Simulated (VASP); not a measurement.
**Rhodium with r2SCAN: from relaxation to properties**

Aim: relax Rhodium, then compute properties on the relaxed cell. The steps: full relaxation (r2SCAN), single point with fields (r2SCAN), bands along the symmetry lines (r2SCAN), density of states (r2SCAN), volume scan with r2SCAN, fit for r2SCAN and optical spectrum (r2SCAN). The start is a cell from a database of measured crystal structures.

Method: r2SCAN; plane waves and PAW (Rh_pv), in VASP 6.6.1.

Most raw output is cut from this account.

The database entry behind the starting cell differs from later determinations by our own check (an axis about 0.2 % short against later determinations), so it need not match the best structure at ambient conditions.

## 1. Set-up

Before any relaxation, the start is as follows. The structure is cubic, space group Fm-3m (No. 225). Conventional cell: a = 3.796 Å, b = 3.796 Å, c = 3.796 Å, α = 90.00°, β = 90.00°, γ = 90.00°. Rh has 12 Rh at 2.68 Å nearest.

## 2. Full relaxation (r2SCAN)

The start need not lie at this functional's minimum. ISIF = 3 frees volume, shape and positions, and EDIFFG sets the threshold on forces and stress at which the search stops. r2SCAN adds the kinetic-energy density, costs more than a GGA and is run with LASPH.

Contents of INCAR:

```
SYSTEM = Rh
PREC = Accurate
ENCUT = 400
EDIFF = 1E-06
NELM = 100
ISMEAR = 1
SIGMA = 0.2
LREAL = .FALSE.
ALGO = Normal
METAGGA = R2SCAN
LASPH = .TRUE.
NBANDS = 13
LORBIT = 11
LWAVE = .FALSE.
LCHARG = .FALSE.
KPAR = 2
IBRION = 2
NSW = 60
ISIF = 3
EDIFFG = -0.01
```

Contents of POSCAR:

```
Rh
1.0
    0.0000000000      1.8978500000      1.8978500000
    1.8978500000      0.0000000000      1.8978500000
    1.8978500000      1.8978500000      0.0000000000
Rh
1
Direct
    0.0000000000      0.0000000000      0.0000000000
```

Contents of KPOINTS:

```
Automatic mesh
0
Gamma
12 12 12
0 0 0
```

PAW data sets: Rh_pv (PBE family, release 64).

Command:

```sh
mpirun -np 2 vasp_std
```

Elapsed: 22 s, on 2 MPI ranks of Intel Xeon 6975P-C (Granite Rapids), shared host; peak memory 0.23 GiB; 42 s of CPU time.

This run has no spin polarisation. Its electron count is odd, so without a moment it is a metal by construction. The PAW data sets were made with PBE, which is usual practice but a small mismatch for other functionals. The run keeps the 48 symmetry operations of its start, so it cannot find a distortion of lower symmetry.

Little changed from the start: no atom moved by 0.005 Å and no cell edge by 0.1 %.

This step gave:

| Quantity | Value |
| --- | --- |
| electrons | 15 |
| bands | 13 |
| irreducible k-points | 72 |
| symmetry operations | 48 |
| free energy (TOTEN) | -24.14 eV |
| energy at zero smearing | -24.14 eV |
| Fermi energy | 11.80 eV |
| pressure | 0.02886 GPa |
| metallic | yes |
| SCF cycles over all ionic steps | 26 |

It ends with forces that vanish by symmetry and a pressure of 0.03 GPa. The volume lies +0.3 % from that of the database's start.

## 3. Single point with fields (r2SCAN)

A single point on the relaxed cell gives a clean self-consistent state, with density, ELF and potential written out.

Changes to INCAR since step 2:

```diff
@@ -14,7 +14,5 @@
 LWAVE = .FALSE.
-LCHARG = .FALSE.
-KPAR = 2
-IBRION = 2
-NSW = 60
-ISIF = 3
-EDIFFG = -0.01
+LCHARG = .TRUE.
+ISIF = 2
+LELF = .TRUE.
+LVHAR = .TRUE.
```

Contents of POSCAR:

```
Rh
1.0
    0.0000000000      1.8995419912      1.8995419912
    1.8995419912      0.0000000000      1.8995419912
    1.8995419912      1.8995419912      0.0000000000
Rh
1
Direct
    0.0000000000      0.0000000000      0.0000000000
```

KPOINTS is that of step 2.

Command:

```sh
mpirun -np 2 vasp_std
```

It took 11 s on 2 MPI ranks; peak memory 0.2 GiB.

Numbers from this step:

```
SCF cycles : 12
bands      : 14
pressure   : 0.003957 GPa
```

Valence electrons inside each PAW sphere by angular momentum. Sphere charges, by row:

```tsv
atom	s (e)	p (e)	d (e)	tot (e)
Rh1	0.431	6.304	7.086	13.82
```

ELF in the ac plane of the conventional cell at fractional y = 0.000, with atoms of Rh within 0.2 Å of it. It is the smooth field of the valence electrons, not physical close to the nuclei.

Ten even steps from '0' (0.02) to '9' (0.41), each cell a mean:
```
15985444446983
79965544455798
98765555556679
66566688766656
44557999986554
44468953697544
34469710398544
44469831598544
44557987996554
55566799876555
87666566656668
99865544455799
36975444446895
03985443446971
```
Columns run along a (3.8 Å), rows up along c (3.8 Å), edges of the conventional cell, whose origin can differ from the input's. Atoms in or near the plane, at fractional coordinates: Rh at (0.00, 0.00), Rh at (0.50, 0.50).

Electrostatic potential energy in the ac plane of the conventional cell at fractional y = 0.000, with atoms of Rh within 0.2 Å of it. With pseudopotentials it is smooth inside the atoms' cores, unlike the true potential.

Ten even steps from '0' (-70 eV) to '9' (3 eV), each cell a mean:
```
00369999998520
12479999999632
45799999999865
88999766789998
99997432358999
99985200137999
99984100026999
99985200036999
99996321247999
99998654579999
67899988899976
23589999999743
01379999998520
00269999998410
```
Columns run along a (3.8 Å; values clipped at the 3rd and 97th percentile), rows up along c (3.8 Å), edges of the conventional cell, whose origin can differ from the input's. Atoms in or near the plane, at fractional coordinates: Rh at (0.00, 0.00), Rh at (0.50, 0.50).

Valence density in the ac plane of the conventional cell at fractional y = 0.000, with atoms of Rh within 0.2 Å of it. It is the smooth field of the valence electrons, not physical close to the nuclei.

Ten even steps from '_' (0.2 e/Å³) to '@' (9.4 e/Å³), each cell a mean:
```
@@##==..______________::++%%
**==::________________..--++
::..____________________..::
____________....____________
__________::====--..________
________..==##%%**--________
________::**@@@@%%==..______
________::++%%@@##==..______
________..--++**==::________
__________..::::..__________
..________________________..
==--..__________________::==
%%**--________________..==##
@@%%==..______________::**@@
```
Columns run along a (3.8 Å), rows up along c (3.8 Å), edges of the conventional cell, whose origin can differ from the input's. Atoms in or near the plane, at fractional coordinates: Rh at (0.00, 0.00), Rh at (0.50, 0.50).

In this run the pressure is 0.00 GPa, small enough to go on.

## 4. Bands along the symmetry lines (r2SCAN)

The mesh alone shows little of the dispersion and can miss band extrema, so KPOINTS_OPT adds a path through the symmetry points after the self-consistent cycle.

Contents of INCAR:

```
SYSTEM = Rh
PREC = Accurate
ENCUT = 400
EDIFF = 1E-06
NELM = 100
ISMEAR = 1
SIGMA = 0.2
LREAL = .FALSE.
ALGO = Normal
METAGGA = R2SCAN
LASPH = .TRUE.
NBANDS = 18
LORBIT = 11
LWAVE = .FALSE.
LCHARG = .FALSE.
KPAR = 2
```

POSCAR is that of step 3.

KPOINTS is that of step 3.

Contents of KPOINTS_OPT:

```
Line mode
16
Line-mode
Reciprocal
  0.00000000   0.00000000   0.00000000 GAMMA
  0.50000000   0.00000000   0.50000000 X

  0.50000000   0.00000000   0.50000000 X
  0.50000000   0.25000000   0.75000000 W

  0.50000000   0.25000000   0.75000000 W
  0.37500000   0.37500000   0.75000000 K

  0.37500000   0.37500000   0.75000000 K
  0.00000000   0.00000000   0.00000000 GAMMA

  0.00000000   0.00000000   0.00000000 GAMMA
  0.50000000   0.50000000   0.50000000 L

  0.50000000   0.50000000   0.50000000 L
  0.62500000   0.25000000   0.62500000 U

  0.62500000   0.25000000   0.62500000 U
  0.50000000   0.25000000   0.75000000 W

  0.50000000   0.25000000   0.75000000 W
  0.50000000   0.50000000   0.50000000 L

  0.50000000   0.50000000   0.50000000 L
  0.37500000   0.37500000   0.75000000 K

  0.62500000   0.25000000   0.62500000 U
  0.50000000   0.00000000   0.50000000 X
```

Command:

```sh
mpirun -np 2 vasp_std
```

It took 24 s on 2 MPI ranks; peak memory 0.23 GiB.

Spin-orbit coupling is off here; it would split degenerate levels.

This step gave:

```yaml
bands: 18
pressure: 0.006272 GPa
```

The electronic bands at the labelled points (eV, zero at the Fermi level; # counts the bands kept):

```tsv
point	#1	#2	#3	#4	#5	#6
Γ	-8.23	-3.22	-3.22	-3.22	-1.11	-1.11
0.53 of the way	-5.75	-5.05	-1.84	-1.31	-1.31	-0.27
X	-6.60	-6.23	0.48	1.02	1.02	3.47
0.47 of the way	-6.10	-5.72	-1.19	-0.21	1.02	6.08
W	-5.25	-3.97	-3.97	-1.32	1.02	10.10
0.47 of the way	-5.44	-4.78	-2.90	-1.07	0.78	8.79
K	-5.77	-4.98	-2.15	-0.79	0.38	8.25
0.47 of the way	-5.09	-4.19	-3.18	-2.08	-1.80	1.29
Γ	-8.23	-3.22	-3.22	-3.22	-1.11	-1.11
0.47 of the way	-6.50	-3.44	-2.84	-2.84	-1.01	-1.01
L	-6.39	-3.33	-3.33	0.56	0.56	0.88
0.47 of the way	-5.61	-4.00	-2.55	-2.23	0.41	4.67
U	-5.77	-4.98	-2.15	-0.79	0.38	8.25
0.47 of the way	-5.50	-4.83	-2.76	-1.01	0.72	8.66
W	-5.25	-3.97	-3.97	-1.32	1.02	10.10
0.47 of the way	-5.10	-4.45	-2.92	-2.00	0.36	6.06
L	-6.39	-3.33	-3.33	0.56	0.56	0.88
0.53 of the way	-5.46	-4.13	-2.51	-2.33	0.37	5.27
K	-5.77	-4.98	-2.15	-0.79	0.38	8.25
jump to U	-5.77	-4.98	-2.15	-0.79	0.38	8.25
0.47 of the way	-6.30	-5.87	-0.53	0.03	0.83	5.48
X	-6.60	-6.23	0.48	1.02	1.02	3.47
```

There is no gap at this level.

## 5. Density of states (r2SCAN)

Here the states are counted by energy and projected on the atoms. The mesh is finer than in the run before.

Changes to INCAR since step 4:

```diff
@@ -5,3 +5,3 @@
 NELM = 100
-ISMEAR = 1
+ISMEAR = -5
 SIGMA = 0.2
@@ -16 +16,2 @@
 KPAR = 2
+NEDOS = 2001
```

POSCAR is that of step 4.

Contents of KPOINTS:

```
Automatic mesh
0
Gamma
18 18 18
0 0 0
```

Command:

```sh
mpirun -np 2 vasp_std
```

The job ended after 35 s (2 MPI ranks; peak memory 0.27 GiB; 69 s of CPU time).

With tetrahedra the forces and stress of a metal are not exact derivatives of the energy.

Numbers from this step:

```
irreducible k-points   : 195
Fermi energy           : 11.78 eV
pressure               : 0.2163 GPa
DOS at the Fermi level : 1.261 states/eV/cell
```

The density of states has structure finer than the step of the table below, so its rows give means over 1 eV, whole bins alone (the curve runs from -12.0 to 7.98 eV). Peaks (eV: height): total -5.5: 2.35, -4.3: 1.51, -2.8: 2.93, -2.2: 1.69, -1.2: 1.72, 0.5: 2.22; Rh d -5.5: 1.62, -4.3: 1.17, -2.8: 2.50, -2.2: 1.38, -1.2: 1.51, 0.5: 2.13; Rh s -5.5: 0.256, -2.9: 0.055.

States under -12.0 eV and over 8.0 eV are left out. The density of states by energy, zero at the Fermi level; means over each step; values in states/eV/cell:

```tsv
energy (eV)	total	Rh d	Rh s
-9	0	0	0
-8	0.0224	8.5e-5	0.0140
-7	0.0902	0.00581	0.0492
-6	1.14	0.713	0.173
-5	1.45	1.07	0.0866
-4	1.27	1.01	0.0227
-3	1.84	1.51	0.0393
-2	1.29	1.08	0.0221
-1	1.33	1.17	0.0154
0	1.39	1.29	0.0122
1	0.781	0.711	0.0149
2	0.221	0.130	0.0201
3	0.229	0.114	0.0223
4	0.235	0.100	0.0221
5	0.221	0.0853	0.0202
6	0.197	0.0696	0.0170
7	0.164	0.0528	0.0134
```

The finer mesh and the other smearing move the Fermi level by -0.03 eV from the 12×12×12 run, a small shift, which tests the Fermi level alone. Of the states within 0.3 eV of the Fermi level, the largest shares in the PAW spheres are Rh d 93 %. The rest lies in smaller channels or between the spheres.

## 6. Volume scan with r2SCAN

An equation of state needs energies on both sides of the minimum, all on one mesh and cutoff.

Contents of INCAR:

```
SYSTEM = Rh
PREC = Accurate
ENCUT = 400
EDIFF = 1E-06
NELM = 100
ISMEAR = 1
SIGMA = 0.2
LREAL = .FALSE.
ALGO = Normal
METAGGA = R2SCAN
LASPH = .TRUE.
NBANDS = 13
LORBIT = 11
LWAVE = .FALSE.
LCHARG = .FALSE.
KPAR = 2
ISIF = 2
```

Contents of POSCAR:

```
Rh
1.0
    0.0000000000      1.8607649475      1.8607649475
    1.8607649475      0.0000000000      1.8607649475
    1.8607649475      1.8607649475      0.0000000000
Rh
1
Direct
    0.0000000000      0.0000000000      0.0000000000
```

Contents of KPOINTS:

```
Automatic mesh
0
Gamma
12 12 12
0 0 0
```

Command:

```sh
mpirun -np 2 vasp_std
```

Run time: 11 s. Hardware: 2 MPI ranks; peak memory 0.22 GiB.

The scan keeps the cell's shape and the fractional positions fixed.

This step gave:

* bands: 13
* irreducible k-points: 72
* free energy (TOTEN): -24.08 eV
* energy at zero smearing: -24.08 eV
* Fermi energy: 12.99 eV
* pressure: 20.89 GPa

The pressure here is 20.89 GPa.

## 7. Volume scan with r2SCAN (run 2)

INCAR is that of step 6.

Contents of POSCAR:

```
Rh
1.0
    0.0000000000      1.8738693578      1.8738693578
    1.8738693578      0.0000000000      1.8738693578
    1.8738693578      1.8738693578      0.0000000000
Rh
1
Direct
    0.0000000000      0.0000000000      0.0000000000
```

KPOINTS is that of step 6.

Command:

```sh
mpirun -np 2 vasp_std
```

Wall time 11 s (2 MPI ranks); peak memory 0.21 GiB; 22 s of CPU time.

Numbers from this step:

```yaml
free_energy_toten: -24.11 eV
energy_at_zero_smearing: -24.11 eV
fermi_energy: 12.58 eV
pressure: 13.05 GPa
```

The pressure falls from 20.89 to 13.05 GPa.

The run ends at a pressure of 13.05 GPa.

## 8. Volume scan with r2SCAN (run 3)

INCAR is that of step 7.

Contents of POSCAR:

```
Rh
1.0
    0.0000000000      1.8867930031      1.8867930031
    1.8867930031      0.0000000000      1.8867930031
    1.8867930031      1.8867930031      0.0000000000
Rh
1
Direct
    0.0000000000      0.0000000000      0.0000000000
```

KPOINTS is that of step 7.

Command:

```sh
mpirun -np 2 vasp_std
```

The job ended after 12 s (2 MPI ranks; peak memory 0.21 GiB).

The pressure falls from 13.05 to 6.14 GPa.

The run ends at a pressure of 6.14 GPa.

## 9. Volume scan with r2SCAN (run 4)

INCAR is that of step 8.

Contents of POSCAR:

```
Rh
1.0
    0.0000000000      1.8995419912      1.8995419912
    1.8995419912      0.0000000000      1.8995419912
    1.8995419912      1.8995419912      0.0000000000
Rh
1
Direct
    0.0000000000      0.0000000000      0.0000000000
```

KPOINTS is that of step 8.

Command:

```sh
mpirun -np 2 vasp_std
```

Elapsed: 10 s, on 2 MPI ranks; peak memory 0.22 GiB; 20 s of CPU time.

The pressure falls from 6.14 to 0.01 GPa.

The run ends at a pressure of 0.01 GPa.

## 10. Volume scan with r2SCAN (run 5)

INCAR is that of step 9.

Contents of POSCAR:

```
Rh
1.0
    0.0000000000      1.9121221061      1.9121221061
    1.9121221061      0.0000000000      1.9121221061
    1.9121221061      1.9121221061      0.0000000000
Rh
1
Direct
    0.0000000000      0.0000000000      0.0000000000
```

KPOINTS is that of step 9.

Command:

```sh
mpirun -np 2 vasp_std
```

Wall time 9.8 s (2 MPI ranks); peak memory 0.22 GiB.

The pressure falls from 0.01 to -5.40 GPa.

The run ends at a pressure of -5.40 GPa.

## 11. Volume scan with r2SCAN (run 6)

INCAR is that of step 10.

Contents of POSCAR:

```
Rh
1.0
    0.0000000000      1.9245388313      1.9245388313
    1.9245388313      0.0000000000      1.9245388313
    1.9245388313      1.9245388313      0.0000000000
Rh
1
Direct
    0.0000000000      0.0000000000      0.0000000000
```

KPOINTS is that of step 10.

Command:

```sh
mpirun -np 2 vasp_std
```

Elapsed: 9.6 s, on 2 MPI ranks; peak memory 0.22 GiB.

The pressure falls from -5.40 to -10.17 GPa.

The run ends at a pressure of -10.17 GPa.

## 12. Volume scan with r2SCAN (run 7)

A prediction first. A parabola through the 6 pressures of evenly scaled cells so far, P = -0.01 -289.1 t +780 t² GPa with t = ln(V/V₁) and V₁ the volume at scale 1, gives -14.21 GPa at t = +0.0583.

INCAR is that of step 11.

Contents of POSCAR:

```
Rh
1.0
    0.0000000000      1.9367973710      1.9367973710
    1.9367973710      0.0000000000      1.9367973710
    1.9367973710      1.9367973710      0.0000000000
Rh
1
Direct
    0.0000000000      0.0000000000      0.0000000000
```

KPOINTS is that of step 11.

Command:

```sh
mpirun -np 2 vasp_std
```

Run time: 9.6 s. Hardware: 2 MPI ranks; peak memory 0.22 GiB.

The pressure falls from -10.17 to -14.37 GPa. The parabola predicted -14.21 GPa, +0.17 GPa off.

## 13. Comparing the runs

Times are for 2 MPI ranks of Intel Xeon 6975P-C (Granite Rapids), shared host. The runs compared:

```tsv
no.	volume scale	energy above the lowest point (meV/atom)	pressure (GPa)	time	memory (GiB)
1	0.94	57.01	20.89	11 s	0.22
2	0.96	26.02	13.05	11 s	0.21
3	0.98	7.24	6.141	12 s	0.21
4	1	0	0.006780	10 s	0.22
5	1.02	2.59	-5.399	9.8 s	0.22
6	1.04	13.97	-10.17	9.6 s	0.22
7	1.06	32.98	-14.37	9.6 s	0.22
```

## 14. Fit for r2SCAN

This step: Birch-Murnaghan fit, r2SCAN; plane waves and PAW (VASP 6.6.1).

Derived from the runs above.

Numbers from this step:

| Quantity | Value |
| --- | --- |
| pressure derivative of the bulk modulus | 5.124 |
| r.m.s. error of the fit | 7.18e-5 eV/atom |
| minimum inside the sampled range | yes |
| bulk modulus | 282.6 GPa |
| equilibrium volume of the fit | 13.77 Å³/atom |

Energy above the fitted minimum against volume:

```tsv
volume (Å³/atom)	energy above the fitted minimum (eV/atom)
12.886	0.0572
13.160	0.0262
13.434	0.00747
13.708	2.3e-4
13.982	0.00282
14.256	0.0142
14.531	0.0332
```

The fitted volume lies +0.45 % from the relaxed one. At a finite cutoff and mesh the minimum of the energy and the zero of the stress don't quite coincide, and the relaxation stops at a threshold.

## 15. Optical spectrum (r2SCAN)

This step: r2SCAN; plane waves and PAW (Rh_pv) (VASP 6.6.1).

LOPTICS sums transitions from filled to empty bands. The mesh is finer than in the run before. NBANDS is raised for it.

Changes to INCAR since step 12:

```diff
@@ -11,3 +11,3 @@
 LASPH = .TRUE.
-NBANDS = 13
+NBANDS = 15
 LORBIT = 11
@@ -16,2 +16,4 @@
 KPAR = 2
-ISIF = 2
+LOPTICS = .TRUE.
+NEDOS = 1500
+CSHIFT = 0.1
```

Contents of POSCAR:

```
Rh
1.0
    0.0000000000      1.8995419912      1.8995419912
    1.8995419912      0.0000000000      1.8995419912
    1.8995419912      1.8995419912      0.0000000000
Rh
1
Direct
    0.0000000000      0.0000000000      0.0000000000
```

Contents of KPOINTS:

```
Automatic mesh
0
Gamma
18 18 18
0 0 0
```

Command:

```sh
mpirun -np 2 vasp_std
```

Run time: 26 s. Hardware: 2 MPI ranks; peak memory 0.31 GiB.

These are independent-particle spectra without excitons or local fields, and fine structure depends on the mesh and on CSHIFT. The intraband (Drude) part is not in this spectrum.

Numbers from this step:

```
bands                   : 15
irreducible k-points    : 195
free energy (TOTEN)     : -24.14 eV
energy at zero smearing : -24.14 eV
Fermi energy            : 11.79 eV
pressure                : 0.2258 GPa
```

The imaginary dielectric function, xx has structure finer than the step of the table below, so its rows give means over 0.5 eV, whole bins alone (the curve runs from 0 to 25.0 eV). Peaks (eV: height): 0.19: 283.

Imaginary dielectric function, xx against photon energy; means over each step:

photon energy (eV), imaginary dielectric function, xx and a bar:
```
      0.5        101 ##############################
      1.0         65 ###################
      1.5         43 #############
      2.0         30 #########
      2.5         19 #####
      3.0         16 #####
      3.5         12 ###
      4.0          6 #
      4.5          4 #
      5.0          4 #
      5.5          3 #
      6.0          3 #
      6.5          3 #
      7.0          2 
      7.5          2 
      8.0          1 
      8.5          1 
      9.0          1 
      9.5          1 
     10.0          1 
     10.5          1 
     11.0          2 
     11.5          2 
     12.0          2 
     12.5          2 
     13.0          2 
     13.5          2 
     14.0          2 
     14.5          2 
     15.0          2 
     15.5          2 
     16.0          2 
     16.5          2 
     17.0          2 
     17.5          2 
     18.0          2 
     18.5          2 
     19.0          2 
     19.5          3 #
     20.0          4 #
     20.5          4 #
     21.0          4 #
     21.5          3 #
     22.0          2 
     22.5          2 
     23.0          2 
     23.5          2 
     24.0          2 
     24.5          2
```

Real dielectric function, xx against photon energy:

```tsv
photon energy (eV)	real dielectric function, xx
0.0	429
0.5	-13.8
1.0	18.3
1.5	-3.65
2.0	-9.21
2.5	-7.88
3.0	-6.74
3.5	-10.9
4.0	-7.88
4.5	-4.52
5.0	-3.05
5.5	-2.33
6.0	-1.74
6.5	-1.72
7.0	-0.847
7.5	-0.504
8.0	0.125
8.5	0.248
9.0	0.678
9.5	1.47
10.0	1.34
10.5	1.88
11.0	1.75
11.5	1.80
12.0	1.21
12.5	1.25
13.0	1.86
13.5	1.12
14.0	1.39
14.5	1.22
15.0	1.14
15.5	1.58
16.0	1.22
16.5	1.15
17.0	1.36
17.5	1.41
18.0	1.42
18.5	1.48
19.0	1.69
19.5	2.06
20.0	1.21
20.5	0.845
21.0	0.0956
21.5	-1.34
22.0	-0.475
22.5	-0.422
23.0	-0.248
23.5	-0.269
24.0	-0.645
24.5	-0.431
```

## 16. Results

```json
{
 "relaxed volume": "13.71 Å³/atom",
 "relaxed conventional cell a, b, c": "3.799, 3.799, 3.799 Å",
 "space group after relaxing, within 0.02 Å": "Fm-3m (No. 225)",
 "band gap": "none, a metal",
 "DOS at the Fermi level": "1.26 states/eV/cell",
 "bulk modulus from the fit": "283 GPa",
 "volume from the fit": "13.8 Å³/atom"
}
```

With r2SCAN, Rhodium relaxes to 13.71 Å³/atom in space group Fm-3m (held by the symmetry of the run), comes out as a metal and has a bulk modulus of 283 GPa. Against the listed cell the volume lies +0.3 %. Bands along the symmetry lines (r2SCAN): Of the bands kept, 4 cross the Fermi level on this path. Spin-orbit coupling is left out; it would split some degenerate bands. No search among competing phases was made. All values are for a static lattice at zero temperature.

## Going back: too low a cutoff for the pressure

This study has ENCUT = 400 eV for its scan of the volume. The stress converges more slowly with the cutoff than energy differences do. VASP takes it at a fixed set of plane waves, and what an incomplete set leaves out, the Pulay stress, makes the pressure too low and a relaxed cell too small. VASP doesn't warn of that. The scan shows it: its pressures should equal -dE/dV of its own energies, but lie 1.2 GPa below on average.

The scan's 7 single points are repeated at higher cutoffs. Changes from the first run's INCAR to the rerun's:

```diff
-ENCUT = 400
+ENCUT = 680
```

The runs side by side (E is the free energy, in a Birch-Murnaghan fit):

| run | ENCUT (eV) | pressure less -dE/dV (GPa) | volume at zero pressure (Å³/atom) | volume at the energy's minimum (Å³/atom) | wall time |
| --- | --- | --- | --- | --- | --- |
| first runs | 400 | -1.23 | 13.709 | 13.769 | 74 s on 2 ranks, 7 runs |
| the same again | 400 | -1.23 | 13.709 | 13.769 | 80 s on 2 ranks, 7 runs |
| test | 520 | -0.11 | 13.761 | 13.767 | 1.8 min on 2 ranks, 7 runs |
| rerun | 680 | -0.05 | 13.763 | 13.766 | 2.8 min on 2 ranks, 7 runs |

The last two rows agree within 0.002 Å³/atom and 0.06 GPa, so the tabulated values have converged to about that. The first runs were on 2 MPI ranks of Intel Xeon 6975P-C (Granite Rapids), shared host. The later ones used another build of VASP 6.6.1, on AMD EPYC (Zen 3 and Zen 4) in virtual machines on shared hosts, so their times compare only roughly.

At the higher cutoff the two pressures agree within 0.06 GPa on average. The volume at zero pressure goes from 13.709 to 13.763 Å³/atom, while the volume at the energy's minimum goes from 13.769 to 13.766 Å³/atom. So pressures above at the first cutoff are too low by about 1.2 GPa, and a cell relaxed on them is too small by about 0.4 % in volume. The properties computed on that cell weren't redone in this section.

[Lines on the potential files, build, host, timing and source positions are cut from VASP's logs without a mark.]

[Logs are printed without paths, hosts, clocks, repeated set-up lines and the standing remarks that a program may print on its own settings, such as how far it seeks lower states.]

[Hosts, paths, dates, database ids (printed as entryN), source tags and the programs' standing remarks are cut or masked in the printed files.]
